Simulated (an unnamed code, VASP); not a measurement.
# Cross-check of WO2 between VASP and the unnamed code, part 2 of 3

Wanted: the spread between two codes on one cell, functional and k mesh. The cell is taken from a series of runs on this material, whose earlier steps may have relaxed, scaled, displaced or heated it; both programs get it as it stands.

VASP 6.6.1 and the unnamed code.

So far: The structure; the unnamed code: zone-centre phonons, LDA, pair 1.

### Step 3. VASP: zone-centre phonons, LDA, pair 1

Level of this step: LDA, no spin polarisation; plane waves and PAW (W, O) (VASP).

The same cell, functional (in two slightly different forms) and mesh now go to VASP, with its own data sets.

Lines of VASP's logs that name or quote its potential files are left out.

Input file INCAR:

```
SYSTEM = WO2
PREC = Accurate
ENCUT = 600
EDIFF = 1E-08
NELM = 120
ISMEAR = 0
SIGMA = 0.01
LREAL = .FALSE.
ALGO = Normal
GGA = CA
NBANDS = 15
LASPH = .TRUE.
LORBIT = 11
LWAVE = .FALSE.
LCHARG = .FALSE.
ISIF = 2
LDIPOL = .TRUE.
IDIPOL = 3
DIPOL = 0.5 0.5 0.348
LVHAR = .TRUE.
IBRION = 8
GGA_COMPAT = .FALSE.
EFERMI = MIDGAP
NELMDL = -8
KPAR = 2
```

Input file POSCAR:

```
WO2
1.0
    2.7927259918      0.0000000000      0.0000000000
   -1.3963629959      2.5395002372      0.0000000000
    0.0000000000      0.0000000000     28.7000000000
W O
1 2
Direct
    0.3342372901      0.6684745801      0.3484320557
    0.6662146883      0.3324293766      0.3901505354
    0.6662146883      0.3324293766      0.3067135761
```

Input file KPOINTS:

```
Automatic mesh
0
Gamma
12 12 1
0 0 0
```

PAW data sets: W and O (LDA family, release 64).

Started as:

```console
> mpirun -np 2 vasp_std
```

Numbers of over 12 decimals in the logs are rounded to 6 here.

The program printed:

```text
[banner, memory and clock lines left out]
running    2 mpi-ranks, on    1 nodes
 distrk:  each k-point on    1 cores,    2 groups
 distr:  one band on    1 cores,    1 groups

 POSCAR found type information on POSCAR W O
 POSCAR found :  2 types and       3 ions
 LDA part: xc-table for (Slater(with rela. corr.)+CA(PZ))
 , standard interpolation
 POSCAR, INCAR and KPOINTS ok, starting setup
 FFT: planning ... GRIDC
 FFT: planning ... GRID_SOFT
 FFT: planning ... GRID
 WAVECAR not read
 entering main loop
       N       E                     dE             d eps       ncg     rms          rms(c)
DAV:   1     0.177599136580E+03    0.17760E+03   -0.70606E+03  1290   0.990E+02
DAV:   2    -0.118930177555E+02   -0.18949E+03   -0.17171E+03  2195   0.213E+02
DAV:   3    -0.356997798683E+02   -0.23807E+02   -0.23515E+02  1878   0.994E+01
DAV:   4    -0.360987685917E+02   -0.39899E+00   -0.39744E+00  1507   0.152E+01
DAV:   5    -0.361046572620E+02   -0.58887E-02   -0.58596E-02  1724   0.157E+00
DAV:   6    -0.361047776395E+02   -0.12038E-03   -0.12037E-03  1612   0.225E-01
DAV:   7    -0.361047807449E+02   -0.31055E-05   -0.31054E-05  1794   0.308E-02
DAV:   8    -0.361047808569E+02   -0.11193E-06   -0.11191E-06  1556   0.554E-03    0.391E+01
DAV:   9    -0.319648978756E+02    0.41399E+01   -0.16848E+01  1731   0.361E+01    0.126E+01
DAV:  10    -0.316859929200E+02    0.27890E+00   -0.33033E+00  1717   0.183E+01    0.124E+01
DAV:  11    -0.314696580208E+02    0.21633E+00   -0.50653E-01  1918   0.757E+00    0.337E+00
DAV:  12    -0.314592926215E+02    0.10365E-01   -0.51158E-02  1668   0.227E+00    0.921E-01
DAV:  13    -0.314592417460E+02    0.50876E-04   -0.14457E-03  1924   0.300E-01    0.439E-01
DAV:  14    -0.314591589826E+02    0.82763E-04   -0.56160E-04  1878   0.204E-01    0.175E-01
[...]
DAV:  21    -0.314593117881E+02   -0.18501E-05   -0.40711E-08  1690   0.901E-04    0.771E-04
DAV:  22    -0.314593126504E+02   -0.86228E-06   -0.13791E-08  1370   0.412E-04    0.311E-04
DAV:  23    -0.314593130482E+02   -0.39789E-06   -0.87065E-09  1365   0.297E-04    0.108E-04
DAV:  24    -0.314593131135E+02   -0.65301E-07   -0.10011E-09  1303   0.138E-04    0.575E-05
DAV:  25    -0.314593131504E+02   -0.36856E-07   -0.41486E-10  1275   0.119E-04    0.315E-05
DAV:  26    -0.314593131777E+02   -0.27329E-07   -0.14188E-10  1268   0.661E-05    0.253E-05
DAV:  27    -0.314593131976E+02   -0.19824E-07   -0.60431E-11  1121   0.449E-05    0.138E-05
DAV:  28    -0.314593132046E+02   -0.70504E-08    0.19321E-11  1282   0.271E-05
   1 F= -.31459313E+02 E0= -.31459313E+02  d E =0.000000E+00
 Linear response reoptimize wavefunctions to high precision
DAV:   1    -0.314593132114E+02   -0.67473E-08    0.48523E-11  1149   0.244E-05
DAV:   2    -0.314593132114E+02   -0.81855E-11    0.57196E-11  1373   0.634E-06
 Linear response DOF=           6
 Linear response progress:
  Degree of freedom:   1/  6
       N       E                     dE             d eps       ncg     rms          rms(c)
RMM:   1    -0.109161515795E+00   -0.10916E+00   -0.92426E-02  4836   0.201E+00
RMM:   2    -0.103367572036E+00    0.57939E-02   -0.31970E-03  3431   0.418E-01    0.347E-01
RMM:   3    -0.102403850442E+00    0.96372E-03   -0.34748E-04  3428   0.116E-01    0.209E-01
RMM:   4    -0.102036674352E+00    0.36718E-03   -0.68355E-04  3447   0.159E-01    0.197E-02
RMM:   5    -0.102083791762E+00   -0.47117E-04   -0.11543E-05  3555   0.229E-02    0.299E-03
RMM:   6    -0.102085576089E+00   -0.17843E-05    0.14658E-07  3664   0.286E-03    0.429E-04
RMM:   7    -0.102084540776E+00    0.10353E-05   -0.23007E-07  3843   0.759E-04    0.250E-04
RMM:   8    -0.102084304531E+00    0.23625E-06    0.12232E-07  3865   0.184E-04    0.735E-05
RMM:   9    -0.102084409206E+00   -0.10468E-06   -0.17741E-08  3770   0.729E-05    0.146E-05
RMM:  10    -0.102084360800E+00    0.48406E-07    0.74263E-09  3823   0.249E-05    0.390E-06
RMM:  11    -0.102084364421E+00   -0.36217E-08    0.31206E-09  3811   0.949E-06    0.778E-07
 first order change of Fermi-energy   0.10693E-02
 force on displaced ion       1 direction 1 : -25.634  -0.008   0.000
 Linear response progress:
  Degree of freedom:   2/  6
       N       E                     dE             d eps       ncg     rms          rms(c)
RMM:   1    -0.106182533794E+00   -0.10618E+00   -0.77839E-02  2766   0.197E+00
RMM:   2    -0.101923049098E+00    0.42595E-02   -0.32550E-03  1989   0.412E-01    0.346E-01
RMM:   3    -0.101101742457E+00    0.82131E-03   -0.31979E-04  1996   0.110E-01    0.208E-01
RMM:   4    -0.100775239138E+00    0.32650E-03   -0.61072E-04  2054   0.147E-01    0.200E-02
RMM:   5    -0.100798611175E+00   -0.23372E-04   -0.34207E-07  2157   0.183E-02    0.963E-03
RMM:   6    -0.100822559127E+00   -0.23948E-04   -0.48569E-06  2134   0.114E-02    0.129E-03
RMM:   7    -0.100822091547E+00    0.46758E-06   -0.21539E-07  2150   0.162E-03    0.317E-04
RMM:   8    -0.100821674436E+00    0.41711E-06   -0.74254E-09  2269   0.348E-04    0.677E-05
RMM:   9    -0.100821639767E+00    0.34668E-07   -0.59553E-10  2231   0.720E-05    0.229E-05
RMM:  10    -0.100821528786E+00    0.11098E-06    0.98225E-10  2291   0.419E-05    0.815E-06
RMM:  11    -0.100821506136E+00    0.22650E-07   -0.44224E-09  2305   0.274E-05    0.433E-06
[...]
RMM:   3    -0.144124841739E+00    0.50386E-02   -0.72128E-03  2148   0.409E-01    0.253E-01
RMM:   4    -0.143017702431E+00    0.11071E-02   -0.13273E-03  2104   0.256E-01    0.112E-01
RMM:   5    -0.142551952881E+00    0.46575E-03   -0.24483E-03  2207   0.311E-01    0.347E-02
[... 3 lines left out ...]
RMM:   9    -0.143136157803E+00   -0.25055E-04    0.50279E-07  2256   0.595E-03    0.102E-03
RMM:  10    -0.143164375562E+00   -0.28218E-04   -0.58948E-06  2286   0.566E-03    0.449E-04
RMM:  11    -0.143164910974E+00   -0.53541E-06    0.24753E-07  2330   0.142E-03    0.266E-04
RMM:  12    -0.143165103405E+00   -0.19243E-06    0.33781E-07  2379   0.126E-03    0.175E-04
RMM:  13    -0.143163692212E+00    0.14112E-05   -0.36575E-07  2382   0.525E-04    0.113E-04
RMM:  14    -0.143157902875E+00    0.57893E-05   -0.13993E-07  2415   0.624E-04    0.503E-05
RMM:  15    -0.143154638559E+00    0.32643E-05    0.22828E-07  2328   0.310E-04    0.471E-05
RMM:  16    -0.143152740534E+00    0.18980E-05    0.15802E-08  2295   0.168E-04    0.121E-05
RMM:  17    -0.143151612011E+00    0.11285E-05   -0.10835E-07  2325   0.156E-04    0.116E-05
RMM:  18    -0.143151519901E+00    0.92110E-07   -0.19085E-07  2310   0.518E-05    0.385E-06
RMM:  19    -0.143151394221E+00    0.12568E-06   -0.89668E-08  2274   0.422E-05    0.755E-07
RMM:  20    -0.143151398882E+00   -0.46603E-08   -0.17409E-08  2124   0.129E-05    0.553E-07
 first order change of Fermi-energy   0.64150E-01
 force on displaced ion       1 direction 3 :  -0.000  -0.002 -44.216
 Linear response progress:
  Degree of freedom:   4/  6
       N       E                     dE             d eps       ncg     rms          rms(c)
RMM:   1    -0.349110646771E+00   -0.34911E+00    0.27456E-01  4622   0.430E+00
RMM:   2    -0.341869329390E+00    0.72413E-02   -0.69297E-03  3305   0.665E-01    0.270E-01
RMM:   3    -0.342902850541E+00   -0.10335E-02   -0.43384E-04  3121   0.146E-01    0.156E-01
RMM:   4    -0.344425655336E+00   -0.15228E-02   -0.32790E-04  3001   0.129E-01    0.194E-02
RMM:   5    -0.344242127519E+00    0.18353E-03   -0.15360E-05  3462   0.273E-02    0.321E-03
RMM:   6    -0.344182019588E+00    0.60108E-04   -0.73036E-07  3428   0.617E-03    0.763E-04
RMM:   7    -0.344184049480E+00   -0.20299E-05   -0.85419E-08  3738   0.156E-03    0.278E-04
RMM:   8    -0.344185007490E+00   -0.95801E-06   -0.36982E-09  3910   0.364E-04    0.102E-04
RMM:   9    -0.344185539464E+00   -0.53197E-06   -0.18096E-08  3948   0.861E-05    0.429E-05
RMM:  10    -0.344185748677E+00   -0.20921E-06   -0.43115E-09  3846   0.399E-05    0.826E-06
RMM:  11    -0.344185746765E+00    0.19116E-08   -0.34737E-09  4025   0.187E-05    0.281E-06
 first order change of Fermi-energy  -0.48851E-03
 force on displaced ion       2 direction 1 : -13.689   0.005  -0.000
 Linear response progress:
  Degree of freedom:   5/  6
       N       E                     dE             d eps       ncg     rms          rms(c)
RMM:   1    -0.350903878596E+00   -0.35090E+00    0.27780E-01  2679   0.430E+00
RMM:   2    -0.343483073718E+00    0.74208E-02   -0.67021E-03  1922   0.675E-01    0.267E-01
RMM:   3    -0.344491586149E+00   -0.10085E-02   -0.44294E-04  1829   0.148E-01    0.154E-01
RMM:   4    -0.346016947766E+00   -0.15254E-02   -0.34985E-04  1809   0.132E-01    0.202E-02
RMM:   5    -0.345843314197E+00    0.17363E-03   -0.17104E-05  2093   0.285E-02    0.620E-03
RMM:   6    -0.345780718494E+00    0.62596E-04   -0.16962E-06  2138   0.875E-03    0.180E-03
RMM:   7    -0.345764887887E+00    0.15831E-04   -0.10707E-07  2106   0.219E-03    0.676E-04
RMM:   8    -0.345767857802E+00   -0.29699E-05   -0.26582E-08  2262   0.578E-04    0.162E-04
RMM:   9    -0.345768011196E+00   -0.15339E-06   -0.17077E-09  2272   0.169E-04    0.585E-05
RMM:  10    -0.345768065885E+00   -0.54689E-07    0.37055E-10  2234   0.595E-05    0.274E-05
RMM:  11    -0.345768142533E+00   -0.76648E-07   -0.75773E-10  2331   0.292E-05    0.535E-06
RMM:  12    -0.345768145143E+00   -0.26100E-08   -0.15351E-11  2311   0.235E-05    0.203E-06
 first order change of Fermi-energy   0.27869E+00
 force on displaced ion       2 direction 2 :  -0.000 -12.389   1.707
 Linear response progress:
  Degree of freedom:   6/  6
       N       E                     dE             d eps       ncg     rms          rms(c)
RMM:   1    -0.438620743882E+00   -0.43862E+00    0.13386E-01  3114   0.468E+00
RMM:   2    -0.391059661211E+00    0.47561E-01   -0.17681E-02  2123   0.111E+00    0.673E-01
RMM:   3    -0.390080406085E+00    0.97926E-03   -0.14306E-02  2156   0.738E-01    0.399E-01
[... 14 lines left out ...]
RMM:  18    -0.389768314332E+00    0.15365E-06   -0.81056E-08  2323   0.524E-05    0.177E-06
RMM:  19    -0.389768272426E+00    0.41907E-07   -0.28383E-08  2273   0.325E-05    0.137E-06
RMM:  20    -0.389768278697E+00   -0.62713E-08   -0.12783E-08  2159   0.277E-05    0.577E-07
 first order change of Fermi-energy  -0.16514E+01
 force on displaced ion       2 direction 3 :   0.000   1.859 -29.478
 Linear response finished
```

OUTCAR, selected parts (step 3):

```text
ion  position               nearest neighbor table
   1  0.334  0.668  0.348-   3 2.03   3 2.03   2 2.03   2 2.03   3 2.07   2 2.07
   2  0.666  0.332  0.390-   1 2.03   1 2.03   1 2.07
   3  0.666  0.332  0.307-   1 2.03   1 2.03   1 2.07

  LATTYP: Found a base centered orthorhombic cell.
 ALAT       =     2.7927259918
 B/A-ratio  =     1.8186533478
 C/A-ratio  =    10.2766974219

 Subroutine GETGRP returns: Found  4 space group operations
 (whereof  2 operations were pure point group operations)

The static configuration has the point symmetry C_1h.
 The point group associated with its full space group is C_2v.

 Found     43 irreducible k-points:

   k-points           NKPTS =     43   k-points in BZ     NKDIM =     43   number of bands    NBANDS=     15

   dimension x,y,z NGX =    24 NGY =   24 NGZ =  240
   dimension x,y,z NGXF=    48 NGYF=   48 NGZF=  480

   ENCUT  =  600.0 eV  44.10 Ry    6.64 a.u.   5.58  5.79 57.32*2*pi/ulx,y,z

   NELECT =      18.0000    total number of electrons

 k-points in reciprocal lattice and weights: Automatic mesh
   0.00000000  0.00000000  0.00000000       0.007
   0.08333333 -0.00000000  0.00000000       0.028
   0.16666667 -0.00000000  0.00000000       0.028
   0.25000000 -0.00000000  0.00000000       0.028
   0.33333333 -0.00000000  0.00000000       0.028
   0.41666667 -0.00000000  0.00000000       0.028
   0.50000000 -0.00000000  0.00000000       0.014
   0.00000000  0.08333333  0.00000000       0.014
   0.08333333  0.08333333  0.00000000       0.028
[...]
0.16666667  0.41666667  0.00000000       0.014
   0.00000000  0.50000000  0.00000000       0.007

 dipolmoment           0.000000      0.000000      0.000000 electrons x Angstroem

 average (electrostatic) potential at core
       1 -52.2988       2 -82.2532       3 -82.2532

  Total       -1.6977922     -5.1640396      0.2932811      0.0000000      0.0000000      0.0000000
  in kB      -13.3640055    -40.6482324      2.3085337      0.0000000      0.0000000      0.0000000
  external PRESSURE =     -17.2345681 kB  Pullay stress =       0.0000000 kB

  energy-cutoff  :      600.00
  volume of cell :      203.54
      direct lattice vectors                 reciprocal lattice vectors
     2.792725992  0.000000000  0.000000000     0.358073081  0.196889133  0.000000000
    -1.396362996  2.539500237  0.000000000     0.000000000  0.393778266  0.000000000
     0.000000000  0.000000000 28.700000000     0.000000000  0.000000000  0.034843206

 POSITION                                       TOTAL-FORCE (eV/Angst)
 -----------------------------------------------------------------------------------
      0.00000      1.69759     10.00000         0.000000      0.056643      0.000000
      1.39636      0.84420     11.19732         0.000000     -0.028322      0.158604
      1.39636      0.84420      8.80268         0.000000     -0.028322     -0.158604
 -----------------------------------------------------------------------------------
    total drift:                               -0.000000      0.000060      0.000084

 Eigenvectors and eigenvalues of the dynamical matrix
 ----------------------------------------------------

   1 f  =   22.006713 THz   138.272259 2PiTHz  734.064946 cm-1    91.012413 meV
             X         Y         Z           dx          dy          dz
      0.000000  1.697591 10.000000     0.000000   -0.032885    0.000000
      1.396363  0.844204 11.197320     0.000000    0.055679   -0.704528
      1.396363  0.844204  8.802680    -0.000000    0.055679    0.704528

   2 f  =   21.953992 THz   137.940998 2PiTHz  732.306335 cm-1    90.794373 meV
             X         Y         Z           dx          dy          dz
      0.000000  1.697591 10.000000     0.000000    0.000000    0.349611
      1.396363  0.844204 11.197320     0.000000    0.087324   -0.656704
      1.396363  0.844204  8.802680    -0.000000   -0.087324   -0.656704

   3 f  =   15.167877 THz    95.302583 2PiTHz  505.945923 cm-1    62.729271 meV
             X         Y         Z           dx          dy          dz
      0.000000  1.697591 10.000000     0.384861   -0.000000    0.000000
      1.396363  0.844204 11.197320    -0.652642   -0.000000   -0.000000
      1.396363  0.844204  8.802680    -0.652642    0.000000   -0.000000

   4 f  =   14.906836 THz    93.662412 2PiTHz  497.238522 cm-1    61.649692 meV
             X         Y         Z           dx          dy          dz
      0.000000  1.697591 10.000000     0.000000   -0.000000    0.000000
      1.396363  0.844204 11.197320     0.707107   -0.000000   -0.000000
      1.396363  0.844204  8.802680    -0.707107    0.000000   -0.000000

   5 f  =   14.217260 THz    89.329680 2PiTHz  474.236750 cm-1    58.797837 meV
             X         Y         Z           dx          dy          dz
      0.000000  1.697591 10.000000    -0.000000   -0.383675   -0.000000
      1.396363  0.844204 11.197320    -0.000000    0.650197    0.060340
      1.396363  0.844204  8.802680     0.000000    0.650197   -0.060340

   6 f  =   14.151826 THz    88.918543 2PiTHz  472.054090 cm-1    58.527222 meV
             X         Y         Z           dx          dy          dz
      0.000000  1.697591 10.000000     0.000000    0.000000   -0.043884
      1.396363  0.844204 11.197320     0.000000    0.701694    0.081625
      1.396363  0.844204  8.802680    -0.000000   -0.701694    0.081625

   7 f/i=    0.000982 THz     0.006172 2PiTHz    0.032766 cm-1     0.004062 meV
             X         Y         Z           dx          dy          dz
      0.000000  1.697591 10.000000    -0.000000    0.922882   -0.000000
      1.396363  0.844204 11.197320    -0.000000    0.272294   -0.000019
      1.396363  0.844204  8.802680    -0.000000    0.272294    0.000019

   8 f/i=    0.002846 THz     0.017882 2PiTHz    0.094930 cm-1     0.011770 meV
             X         Y         Z           dx          dy          dz
      0.000000  1.697591 10.000000     0.922975    0.000000   -0.000000
      1.396363  0.844204 11.197320     0.272138    0.000000   -0.000000
      1.396363  0.844204  8.802680     0.272138    0.000000    0.000000

   9 f/i=    0.769410 THz     4.834347 2PiTHz   25.664765 cm-1     3.182024 meV
             X         Y         Z           dx          dy          dz
      0.000000  1.697591 10.000000     0.000000    0.000000    0.935867
      1.396363  0.844204 11.197320     0.000000    0.000282    0.249152
      1.396363  0.844204  8.802680     0.000000   -0.000282    0.249152

 ELASTIC MODULI CONTR FROM IONIC RELAXATION (kBar)
 Direction    XX          YY          ZZ          XY          YZ          ZX
 --------------------------------------------------------------------------------
 XX         -88.7955    -76.9538   -238.9663     -0.0000      0.0000      0.0000
 YY         -76.9538    -79.6533   -235.9831     -0.0000      0.0000      0.0000
 ZZ        -238.9663   -235.9831   -707.4749     -0.0000      0.0000      0.0000
 XY          -0.0000     -0.0000     -0.0000     -1.5332     -0.0000     -0.0000
 YZ           0.0000      0.0000      0.0000     -0.0000   -265.2634      0.0000
 ZX           0.0000      0.0000      0.0000     -0.0000      0.0000   -351.9062
 --------------------------------------------------------------------------------

 vacuum level on the upper side and lower side of the slab         1.939         1.939
```

This run has no spin polarisation, so a moment on W, if there is one, isn't seen. The gap is read on the k-mesh alone, so it is an upper bound where the band edges lie off the mesh. Energies printed during the response cycles are not total energies of the cell. The data set W keeps the semicore shell frozen, which is cheaper and a little less accurate.

### Step 4. Differences

Known differences besides the potentials themselves: the two LDA forms differ slightly; fixed occupations in the unnamed code, narrow Gaussian smearing in VASP; the unnamed code cuts the interaction across the vacuum, VASP repeats the sheet with a dipole correction (LDIPOL); the data sets hold 26 valence electrons in the unnamed code (on its PAW soft_1 files) and 18 in VASP; the cutoff is 420 eV in the unnamed code and 600 eV in VASP; VASP's log shows a relativistic correction to its local exchange, the unnamed code's none. Total energies have different zeros and are not compared.

The two programs side by side:

```csv
quantity,unnamed code,VASP,difference
frequency 8 of the sorted lists (cm⁻¹),685.5,732.3,-46.8
```

That frequency is where the two lists differ most. Here are all the zone-centre modes by rising frequency (cm⁻¹; imaginary ones negative). Three are rigid translations and should lie at zero:

```csv
program,modes
unnamed code,"0.0, 0.0, 0.0, 458.4, 458.4, 482.7, 489.4, 685.5, 722.6"
VASP,"-25.7, -0.1, 0.0, 472.1, 474.2, 497.2, 505.9, 732.3, 734.1"
```

Not compared: the zone-centre modes one by one (VASP has an acoustic mode far from zero). Where the cell holds vacuum, a pressure given here is an average over it and none of the material.

### Rerun: the dipole correction in a response run

The input of VASP's phonon run in step 3 combines linear response (IBRION = 8) with the dipole correction (LDIPOL). VASP doesn't warn of that, but in this version the combination can spoil the modes that move atoms along the normal. The modes show it: a free slab can be moved in any direction at no cost, so three of them must be zero, yet only two lie within 10 cm⁻¹ of zero.

The rerun leaves the dipole correction out. Changes to INCAR:

```diff
-LDIPOL = .TRUE.
-IDIPOL = 3
-DIPOL = 0.5 0.5 0.348
-LVHAR = .TRUE.
-KPAR = 2
+KPAR = 4
```

KPAR shares the k points among the ranks. The runs of the test:

| run | LDIPOL |
| --- | --- |
| first run | on |
| rerun | off |
| finite displacements | on |

The modes in cm⁻¹, with imaginary ones negative and each column sorted, so that a row need not be the same vibration throughout:

| no. | first run | rerun | finite displacements | unnamed code, unchanged |
| --- | --- | --- | --- | --- |
| 1 | -25.7 | -0.1 | -0.1 | 0.0 |
| 2 | -0.1 | 0.0 | 0.0 | 0.0 |
| 3 | 0.0 | 0.0 | 0.0 | 0.0 |
| 4 | 472.1 | 471.6 | 471.3 | 458.4 |
| 5 | 474.2 | 474.2 | 474.2 | 458.4 |
| 6 | 497.2 | 497.2 | 496.8 | 482.7 |
| 7 | 505.9 | 505.9 | 505.8 | 489.4 |
| 8 | 732.3 | 692.6 | 693.8 | 685.5 |
| 9 | 734.1 | 733.1 | 733.1 | 722.6 |

Finite displacements (IBRION = 6) are an independent check, and do work with the dipole correction. Row by row, the rerun and that check differ by at most 1.2 cm⁻¹. The first run was on 2 MPI ranks of Intel Xeon Platinum 8375C at 2.90GHz (Ice Lake), shared host. The new runs used another build of VASP 6.6.1, on 4 MPI ranks of AMD EPYC (Zen 3) in a virtual machine, shared host.

Row by row, the first run and the rerun differ most at no. 1 (-25.7 against -0.1 cm⁻¹) and no. 8 (732.3 against 692.6 cm⁻¹). Row by row, the rerun and the unnamed code differ most at no. 5 (474.2 against 458.4 cm⁻¹), no. 6 (497.2 against 482.7 cm⁻¹) and no. 7 (505.9 against 489.4 cm⁻¹). The new values replace the first ones. The other numbers above are still those of the first settings.

[end of part 2 of 3]

[Lines on the potential files, build, host, timing and source positions are cut from VASP's logs without a mark.]

[Logs are printed without paths, hosts, clocks, repeated set-up lines and the standing remarks that a program may print on its own settings, such as how far it seeks lower states.]

[Hosts, paths, dates, database ids (printed as entryN), source tags and the programs' standing remarks are cut or masked in the printed files.]

[VASP runs that did not converge can be left out without a line of their own.]
